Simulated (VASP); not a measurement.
## GW on BiTeI

Wanted: how far GW moves the Kohn-Sham levels of BiTeI. The cell has space group P3m1, a computed entry that need not be the common form of this compound. The start joins lattice constants measured in a paper with the fractional positions of a database entry.

Method: LDA; plane waves and PAW (Bi_d_GW, Te_GW, I_GW), in the first sound run; inputs show where later runs differ, in VASP 6.6.1.

**1. Set-up**

It takes space group P3m1 (No. 156, trigonal). The conventional cell has a = 4.339 Å, b = 4.339 Å, c = 6.854 Å, α = 90.00°, β = 90.00°, γ = 120.00°. Nearest to Bi lie 3 Te at 3.03 Å and 3 I at 3.25 Å. Nearest to Te lie 3 Bi at 3.03 Å. I has 3 Bi at 3.25 Å nearest. Farther neighbours and most contacts between anions are not listed.

Structure file:

```cif
data_structure
_symmetry_space_group_name_H-M 'P 1'
_symmetry_Int_Tables_number 1
_cell_length_a 4.3390
_cell_length_b 4.3390
_cell_length_c 6.8540
_cell_angle_alpha 90.000
_cell_angle_beta 90.000
_cell_angle_gamma 120.000
_cell_volume 111.75
loop_
_atom_site_label
_atom_site_type_symbol
_atom_site_fract_x
_atom_site_fract_y
_atom_site_fract_z
_atom_site_occupancy
Bi1 Bi 0.00000 0.00000 0.92133 1
Te2 Te 0.66667 0.33333 0.67387 1
I3 I 0.33333 0.66667 0.22409 1
```

**2. Ground state**

The orbitals come from a self-consistent LDA run with a tight EDIFF and a narrow smearing. KPOINTS_OPT adds the bands along a path, which shows whether the mesh holds the band edges.

INCAR reads:

```
SYSTEM = BiTeI
PREC = Accurate
ENCUT = 300
EDIFF = 1E-08
NELM = 100
ISMEAR = 0
SIGMA = 0.01
LREAL = .FALSE.
ALGO = Normal
GGA = CA
NBANDS = 21
LORBIT = 11
LWAVE = .TRUE.
LCHARG = .FALSE.
KPAR = 4
```

POSCAR reads:

```
BiTeI
1.0
    4.3390000000      0.0000000000      0.0000000000
   -2.1695000000      3.7576842300      0.0000000000
    0.0000000000      0.0000000000      6.8540000000
Bi Te I
1 1 1
Direct
    0.0000000000      0.0000000000      0.9213349277
    0.6666666700      0.3333333300      0.6738720425
    0.3333333300      0.6666666700      0.2240930198
```

KPOINTS reads:

```
Automatic mesh
0
Gamma
3 3 4
0 0 0
```

KPOINTS_OPT reads:

```
Line mode
12
Line-mode
Reciprocal
  0.00000000   0.00000000   0.00000000 GAMMA
  0.50000000   0.00000000   0.00000000 M

  0.50000000   0.00000000   0.00000000 M
  0.33333333   0.33333333   0.00000000 K

  0.33333333   0.33333333   0.00000000 K
  0.00000000   0.00000000   0.00000000 GAMMA

  0.00000000   0.00000000   0.00000000 GAMMA
  0.00000000   0.00000000   0.50000000 A

  0.00000000   0.00000000   0.50000000 A
  0.50000000   0.00000000   0.50000000 L

  0.50000000   0.00000000   0.50000000 L
  0.33333333   0.33333333   0.50000000 H

  0.33333333   0.33333333   0.50000000 H
  0.00000000   0.00000000   0.50000000 A

  0.50000000   0.00000000   0.50000000 L
  0.50000000   0.00000000   0.00000000 M

  0.33333333   0.33333333   0.00000000 K
  0.33333333   0.33333333   0.50000000 H
```

Potentials, in the order of the species: Bi_d_GW, Te_GW and I_GW (LDA family, release 64).

Started as:

```console
$ mpirun -np 8 vasp_std
```

What it wrote:

```text
[banner, memory and clock lines left out]
running    8 mpi-ranks, on    1 nodes
 distrk:  each k-point on    2 cores,    4 groups
 distr:  one band on    1 cores,    2 groups

 POSCAR found type information on POSCAR BiTeI
 POSCAR found :  3 types and       3 ions
|                                                                             |
|           W    W    AA    RRRRR   N    N  II  N    N   GGGG   !!!           |
|           W    W   A  A   R    R  NN   N  II  NN   N  G    G  !!!           |
|           W    W  A    A  R    R  N N  N  II  N N  N  G       !!!           |
|           W WW W  AAAAAA  RRRRR   N  N N  II  N  N N  G  GGG   !            |
|           WW  WW  A    A  R   R   N   NN  II  N   NN  G    G                |
|           W    W  A    A  R    R  N    N  II  N    N   GGGG   !!!           |
|                                                                             |
|     For optimal performance we recommend to set                             |
|       NCORE = 2 up to number-of-cores-per-socket                            |
|     NCORE specifies how many cores store one orbital (NPAR=cpu/NCORE).      |
|     This setting can greatly improve the performance of VASP for DFT.       |
|     The default, NCORE=1 might be grossly inefficient on modern             |
|     multi-core architectures or massively parallel machines. Do your [...]  |
|     Unfortunately you need to use the default for GW and RPA                |
|     calculations (for HF NCORE is supported but not extensively tested      |
|     yet).                                                                   |
|                                                                             |

 LDA part: xc-table for (Slater(with rela. corr.)+CA(PZ))
 , standard interpolation
|                                                                             |
|           W    W    AA    RRRRR   N    N  II  N    N   GGGG   !!!           |
|           W    W   A  A   R    R  NN   N  II  NN   N  G    G  !!!           |
|           W    W  A    A  R    R  N N  N  II  N N  N  G       !!!           |
|           W WW W  AAAAAA  RRRRR   N  N N  II  N  N N  G  GGG   !            |
|           WW  WW  A    A  R   R   N   NN  II  N   NN  G    G                |
|           W    W  A    A  R    R  N    N  II  N    N   GGGG   !!!           |
|                                                                             |
|     The number of bands has been changed from the values supplied in [...]  |
|     The orbitals not found in the WAVECAR file will be initialized with     |
|     random numbers, which is usually adequate. For correlated               |
|     calculations, however, you should redo the groundstate calculation.     |
|     I found NBANDS = 21. Now, NBANDS = 22.                                  |
|                                                                             |

 POSCAR, INCAR and KPOINTS ok, starting setup
 FFT: planning ... GRIDC
 FFT: planning ... GRID_SOFT
 FFT: planning ... GRID
 WAVECAR not read
 entering main loop
       N       E                     dE             d eps       ncg     rms          rms(c)
DAV:   1     0.171559108958E+03    0.17156E+03   -0.12182E+04   622   0.106E+03
DAV:   2     0.481413195261E+01   -0.16674E+03   -0.15726E+03   540   0.317E+02
DAV:   3    -0.107000894396E+02   -0.15514E+02   -0.15351E+02   610   0.867E+01
DAV:   4    -0.114990378028E+02   -0.79895E+00   -0.79825E+00   658   0.185E+01
DAV:   5    -0.115342265106E+02   -0.35189E-01   -0.35183E-01   682   0.438E+00    0.486E+00
DAV:   6    -0.113463887441E+02    0.18784E+00   -0.39047E-01   712   0.522E+00    0.313E+00
DAV:   7    -0.113357783358E+02    0.10610E-01   -0.72666E-02   530   0.176E+00    0.144E+00
DAV:   8    -0.113348886572E+02    0.88968E-03   -0.11134E-02   640   0.117E+00    0.114E-01
DAV:   9    -0.113346389674E+02    0.24969E-03   -0.97500E-04   532   0.242E-01    0.386E-02
DAV:  10    -0.113346423621E+02   -0.33947E-05   -0.36524E-04   596   0.104E-01    0.108E-02
DAV:  11    -0.113346424855E+02   -0.12338E-06   -0.33565E-05   642   0.478E-02    0.556E-03
DAV:  12    -0.113346428745E+02   -0.38898E-06   -0.23620E-06   570   0.954E-03    0.144E-03
DAV:  13    -0.113346429038E+02   -0.29339E-07   -0.34676E-07   620   0.455E-03    0.639E-04
DAV:  14    -0.113346429074E+02   -0.35534E-08   -0.32705E-08   508   0.106E-03
   1 F= -.11334643E+02 E0= -.11334643E+02  d E =0.000000E+00
 Start KPOINTS_OPT (optional k-point list driver)
k-point batch [1-10\108]
       N       E                     dE             ncg
DAV:   1    -0.320031636369E+04   -0.59022E+04      638
DAV:   2    -0.500271422852E+04   -0.18024E+04      542
DAV:   3    -0.517498268760E+04   -0.17227E+03      620
DAV:   4    -0.518526737447E+04   -0.10285E+02      696
DAV:   5    -0.518549239652E+04   -0.22502E+00      668
DAV:   6    -0.518549843772E+04   -0.60412E-02      708
DAV:   7    -0.518549860415E+04   -0.16643E-03      678
DAV:   8    -0.518549861337E+04   -0.92118E-05      700
DAV:   9    -0.518549861405E+04   -0.68055E-06      588
DAV:  10    -0.518549861410E+04   -0.53265E-07      398
DAV:  11    -0.518549861411E+04   -0.50040E-08      398
[...]
k-point batch [101-108\108]
       N       E                     dE             ncg
DAV:   1    -0.146039642067E+04   -0.86102E+04      526
DAV:   2    -0.274618130627E+04   -0.12858E+04      434
DAV:   3    -0.286372663541E+04   -0.11755E+03      492
DAV:   4    -0.287106897264E+04   -0.73423E+01      520
DAV:   5    -0.287129790953E+04   -0.22894E+00      554
DAV:   6    -0.287130097395E+04   -0.30644E-02      514
DAV:   7    -0.287130107895E+04   -0.10500E-03      570
DAV:   8    -0.287130108118E+04   -0.22239E-05      512
DAV:   9    -0.287130108134E+04   -0.16098E-06      508
DAV:  10    -0.287130108135E+04   -0.13077E-07      330
DAV:  11    -0.287130108135E+04   -0.11905E-08      308
 writing wavefunctions
```

The job ended after 26 s (8 MPI ranks of AMD EPYC 7R43, shared host; peak memory 1.1 GiB).

Lines that name or quote the potential files are left out of all logs, and their timing lines are given in words.

OUTCAR, selected parts (step 2):

```text
ion  position               nearest neighbor table
   1  0.000  0.000  0.921-   2 3.03   2 3.03   2 3.03   3 3.25   3 3.25   3 3.25
   2  0.667  0.333  0.674-   1 3.03   1 3.03   1 3.03
   3  0.333  0.667  0.224-   1 3.25   1 3.25   1 3.25

  LATTYP: Found a hexagonal cell.
 ALAT       =     4.3390000000
 C/A-ratio  =     1.5796266421

 Subroutine GETGRP returns: Found  6 space group operations
 (whereof  6 operations were pure point group operations)

The static configuration has the point symmetry C_3v.

 Found     10 irreducible k-points:

   k-points           NKPTS =     10   k-points in BZ     NKDIM =     10   number of bands    NBANDS=     22

   dimension x,y,z NGX =    28 NGY =   28 NGZ =   40
   dimension x,y,z NGXF=    56 NGYF=   56 NGZF=   80

   ENCUT  =  300.0 eV  22.05 Ry    4.70 a.u.   6.13  6.13  9.68*2*pi/ulx,y,z

   NELECT =      30.0000    total number of electrons

 k-points in reciprocal lattice and weights: Automatic mesh
   0.00000000  0.00000000  0.00000000       0.028
   0.33333333  0.00000000  0.00000000       0.167
   0.33333333  0.33333333  0.00000000       0.056
   0.00000000  0.00000000  0.25000000       0.056
   0.33333333  0.00000000  0.25000000       0.167
   0.00000000  0.33333333  0.25000000       0.167
   0.33333333  0.33333333  0.25000000       0.111
   0.00000000  0.00000000  0.50000000       0.028
   0.33333333  0.00000000  0.50000000       0.167
   0.33333333  0.33333333  0.50000000       0.056

 average (electrostatic) potential at core
       1 -57.5651       2 -91.2678       3 -92.7286

 E-fermi :   3.6035

 k-point     1 :       0.0000    0.0000    0.0000
  band No.  band energies     occupation
    ...
     11       1.9300      2.00000
     12       1.9300      2.00000
     13       2.4414      2.00000
     14       2.4414      2.00000
     15       2.4997      2.00000
     16       4.8375      0.00000
     17       5.3813      0.00000
     18       5.3813      0.00000
     19       9.1642      0.00000
     20       9.5031      0.00000
    ...

 k-point     2 :       0.3333    0.0000    0.0000
  band No.  band energies     occupation
    ...
     11       0.1438      2.00000
     12       0.7748      2.00000
     13       1.6889      2.00000
     14       2.5152      2.00000
     15       2.8494      2.00000
     16       4.9394      0.00000
     17       5.8019      0.00000
     18       6.6463      0.00000
     19       7.7318      0.00000
     20      10.3770      0.00000
    ...

 k-point     3 :       0.3333    0.3333    0.0000
  band No.  band energies     occupation
    ...
     11      -0.0155      2.00000
     12       0.1754      2.00000
     13       0.9944      2.00000
     14       1.1783      2.00000
     15       1.8670      2.00000
     16       6.6962      0.00000
     17       7.0439      0.00000
     18       7.1422      0.00000
     19       9.2484      0.00000
     20       9.9252      0.00000
    ...

  Total       -0.7498519     -0.7498519     -1.3119873     -0.0000000     -0.0000000      0.0000000
  in kB      -10.7505835    -10.7505835    -18.8098874     -0.0000000     -0.0000000      0.0000000
  external PRESSURE =     -13.4370181 kB  Pullay stress =       0.0000000 kB

  energy-cutoff  :      300.00
  volume of cell :      111.75
      direct lattice vectors                 reciprocal lattice vectors
     4.339000000  0.000000000  0.000000000     0.230467850  0.133060675  0.000000000
    -2.169500000  3.757684230  0.000000000     0.000000000  0.266121350  0.000000000
     0.000000000  0.000000000  6.854000000     0.000000000  0.000000000  0.145900204

 POSITION                                       TOTAL-FORCE (eV/Angst)
 -----------------------------------------------------------------------------------
      0.00000      0.00000      6.31483        -0.000000      0.000000     -0.177048
      2.16950      1.25256      4.61872        -0.000000      0.000000      0.237649
     -0.00000      2.50512      1.53593         0.000000     -0.000000     -0.060601
 -----------------------------------------------------------------------------------
    total drift:                                0.000005     -0.000003     -0.002135

  FREE ENERGIE OF THE ION-ELECTRON SYSTEM (eV)
  ---------------------------------------------------
  free  energy   TOTEN  =       -11.3346429074 eV

  energy  without entropy=      -11.3346429074  energy(sigma->0) =      -11.33464291

 total charge
# of ion       s       p       d       f       tot
--------------------------------------------------
    1        3.623   1.102   9.989   0.018  14.732
    2        1.634   2.477   0.044   0.000   4.154
    3        1.633   3.068   0.021   0.000   4.721
--------------------------------------------------
tot          6.890   6.646  10.054   0.018  23.608

[... 3 further parts left out ...]
```

This step gave:

- free energy (TOTEN): -11.33 eV
- Fermi energy: 3.603 eV
- pressure: -1.344 GPa
- least gap on mesh and path: 1.048 eV
- least direct gap on mesh and path: 1.084 eV

The highest empty bands on the path are converged less tightly, to about 0.1 eV. Electronic bands along the path, in eV, zero at the valence-band top; v1 is the highest filled band, c1 the lowest empty one:

```
          point     v4     v3     v2     v1    c1    c2    c3    c4
              Γ  -1.40  -0.89  -0.89  -0.83  1.51  2.05  2.05  5.84
0.55 of the way  -2.36  -1.20  -0.77  -0.43  1.63  2.43  2.93  4.71
              M  -2.79  -2.43  -0.89  -0.53  1.51  2.49  3.93  4.03
0.55 of the way  -3.05  -2.23  -1.87  -0.97  2.75  3.00  3.90  4.81
              K  -3.15  -2.33  -2.15  -1.46  3.37  3.72  3.81  5.92
0.55 of the way  -1.88  -1.54  -0.79  -0.49  2.14  2.44  2.62  5.26
              Γ  -1.40  -0.89  -0.89  -0.83  1.51  2.05  2.05  5.84
0.55 of the way  -1.46  -0.75  -0.75  -0.35  1.27  1.89  1.89  5.57
              A  -1.50  -0.66  -0.66  -0.04  1.05  1.76  1.76  5.35
0.45 of the way  -2.01  -1.76  -1.08  -0.75  2.17  2.60  3.10  5.14
              L  -2.55  -1.86  -1.42  -1.11  2.15  2.45  3.19  4.78
0.45 of the way  -2.95  -1.28  -1.03  -0.99  2.16  2.61  2.78  5.29
              H  -3.74  -1.07  -0.82  -0.49  1.87  2.37  2.83  6.54
0.45 of the way  -2.55  -1.58  -1.48  -0.30  1.98  2.98  3.11  5.23
              A  -1.50  -0.66  -0.66  -0.04  1.05  1.76  1.76  5.35
      jump to L  -2.55  -1.86  -1.42  -1.11  2.15  2.45  3.19  4.78
0.45 of the way  -2.67  -1.72  -1.21  -1.18  2.07  2.89  2.90  4.46
              M  -2.79  -2.43  -0.89  -0.53  1.51  2.49  3.93  4.03
      jump to K  -3.15  -2.33  -2.15  -1.46  3.37  3.72  3.81  5.92
0.45 of the way  -3.52  -1.79  -1.54  -1.05  2.74  3.15  3.41  6.13
              H  -3.74  -1.07  -0.82  -0.49  1.87  2.37  2.83  6.54
```

Of the projections kept (Bi, Te, I), the largest for each band there, as a share of the weight inside these atoms' spheres; weight between the spheres isn't counted:

```
point       v4       v3       v2       v1       c1       c2       c3       c4
    Γ   I 0.70  Te 0.64  Te 0.64  Te 0.62  Bi 0.43  Bi 0.54  Bi 0.54  Bi 0.47
    M   I 0.37   I 0.49   I 0.56  Te 0.48  Bi 0.56  Bi 0.51  Bi 0.40  Te 0.45
    K   I 0.54   I 0.64  Te 0.57  Te 0.40  Bi 0.39  Te 0.43  Bi 0.45  Te 0.44
    Γ   I 0.70  Te 0.64  Te 0.64  Te 0.62  Bi 0.43  Bi 0.54  Bi 0.54  Bi 0.47
    A   I 0.60  Te 0.55  Te 0.55  Te 0.59  Bi 0.61  Bi 0.58  Bi 0.58   I 0.48
    L  Bi 0.35  Te 0.61   I 0.56   I 0.52  Bi 0.48  Bi 0.40  Bi 0.46  Bi 0.35
```

The cell has a gap of 1.05 eV on mesh and path. Spin-orbit coupling is left out, which can shift or reorder these edges. Forces of up to 0.24 eV/Å remain in these settings.

**3. Empty bands, functional LDA**

ALGO = Exact makes the empty bands from the converged ground state in one step. LOPTICS writes the k-derivatives of the orbitals (WAVEDER), which give the long-wavelength limit of the screening.

INCAR reads:

```
SYSTEM = BiTeI
PREC = Accurate
ENCUT = 300
ISMEAR = 0
SIGMA = 0.01
LREAL = .FALSE.
GGA = CA
NBANDS = 568
ALGO = Exact
NELM = 1
LWAVE = .TRUE.
LCHARG = .FALSE.
LOPTICS = .TRUE.
NEDOS = 1000
CSHIFT = 0.1
```

POSCAR is that of step 2.

KPOINTS is that of step 2.

Started as:

```console
$ mpirun -np 8 vasp_std
```

What it wrote:

```text
[banner, memory and clock lines left out]
running    8 mpi-ranks, on    1 nodes
 distrk:  each k-point on    8 cores,    1 groups
 distr:  one band on    1 cores,    8 groups

 POSCAR found type information on POSCAR BiTeI
 POSCAR found :  3 types and       3 ions
 [... a notice as in an earlier step ...]

 LDA part: xc-table for (Slater(with rela. corr.)+CA(PZ))
 , standard interpolation
 found WAVECAR, reading the header
  number of bands has changed, file:    22 present:   568
  trying to continue reading WAVECAR, but it might fail
 POSCAR, INCAR and KPOINTS ok, starting setup
 FFT: planning ... GRIDC
 FFT: planning ... GRID_SOFT
 FFT: planning ... GRID
 reading WAVECAR
 random initialization beyond band           22
 the WAVECAR file was read successfully
 initial charge from wavefunction
 entering main loop
       N       E                     dE             d eps       ncg     rms          rms(c)
DIA:   1    -0.113346429083E+02   -0.11335E+02    0.00000E+00     0   0.000E+00
   1 F= -.11334643E+02 E0= -.11334643E+02  d E =-.161882E-13
 writing wavefunctions
 optical routines
 imaginary and real dielectric function
 recalculating local potential from charge density
 direction            1
 direction            2
 direction            3
```

Run time: 18 s. Hardware: 8 MPI ranks; peak memory 1.5 GiB.

Parts of OUTCAR (step 3):

```text
The static configuration has the point symmetry C_3v.

 Found     10 irreducible k-points:

   k-points           NKPTS =     10   k-points in BZ     NKDIM =     10   number of bands    NBANDS=    568

   NELECT =      30.0000    total number of electrons

 E-fermi :   3.3401

 k-point     3 :       0.3333    0.3333    0.0000
  band No.  band energies     occupation
    ...
     11      -0.0155      2.00000
     12       0.1754      2.00000
     13       0.9944      2.00000
     14       1.1783      2.00000
     15       1.8670      2.00000
     16       6.6961      0.00000
     17       7.0438      0.00000
     18       7.1422      0.00000
     19       9.2484      0.00000
     20       9.9252      0.00000
    ...

 k-point     4 :       0.0000    0.0000    0.2500
  band No.  band energies     occupation
    ...
     11       1.8724      2.00000
     12       1.8724      2.00000
     13       2.5569      2.00000
     14       2.5569      2.00000
     15       2.9227      2.00000
     16       4.6296      0.00000
     17       5.2353      0.00000
     18       5.2353      0.00000
     19       8.9456      0.00000
     20       9.8014      0.00000
    ...

  Total       -0.7490260     -0.7490260     -1.3110709      0.0000000      0.0000000      0.0000000
  in kB      -10.7387422    -10.7387422    -18.7967491      0.0000000      0.0000000      0.0000000
  external PRESSURE =     -13.4247445 kB  Pullay stress =       0.0000000 kB

 POSITION                                       TOTAL-FORCE (eV/Angst)
 -----------------------------------------------------------------------------------
      0.00000      0.00000      6.31483         0.000000     -0.000000     -0.177120
      2.16950      1.25256      4.61872        -0.000000      0.000000      0.237687
     -0.00000      2.50512      1.53593         0.000000     -0.000000     -0.060567
 -----------------------------------------------------------------------------------
    total drift:                                0.000005     -0.000003     -0.002199

  FREE ENERGIE OF THE ION-ELECTRON SYSTEM (eV)
  ---------------------------------------------------
  free  energy   TOTEN  =       -11.3346429083 eV

  energy  without entropy=      -11.3346429083  energy(sigma->0) =      -11.33464291

 plasma frequency squared (from intraband transitions) (eV^2)
  --------------------------------------------------------------------------------------
       0.000       0.000       0.000
       0.000       0.000       0.000
       0.000       0.000       0.000

[... 9 parts as in an earlier step ...]

[... 3 further parts left out ...]
```

The gap is read on the k-mesh alone, so it is an upper bound where the band edges lie off the mesh, and a coarse mesh can show a gap where there is none.

A gap read on the k-mesh alone can miss the band edges.

Numbers from this step:

```yaml
gap_on_the_k_mesh: 1.084 eV
least_direct_gap_on_the_k_mesh: 1.084 eV
```

WAVECAR now holds 568 bands for 30 electrons. Its independent-particle dielectric tensor has xx, yy, zz = 16.7, 16.7, 14.8 on this mesh. It isn't tested for convergence in mesh or bands and lacks local fields, and at a small direct gap a coarse mesh makes it too large, which overscreens the GW step.

[end of part 1 of 4]

[Lines on the potential files, build, host, timing and source positions are cut from VASP's logs without a mark.]

[Logs are printed without paths, hosts, clocks, repeated set-up lines and the standing remarks that a program may print on its own settings, such as how far it seeks lower states.]

[Hosts, paths, dates, database ids (printed as entryN), source tags and the programs' standing remarks are cut or masked in the printed files.]

[Pressures printed for these runs are not shown converged in the cutoff: they can be off by several GPa and have the wrong sign.]

[In band tables of VASP the shares of atoms and orbitals are scaled to a sum of 1 inside the atoms' spheres.]
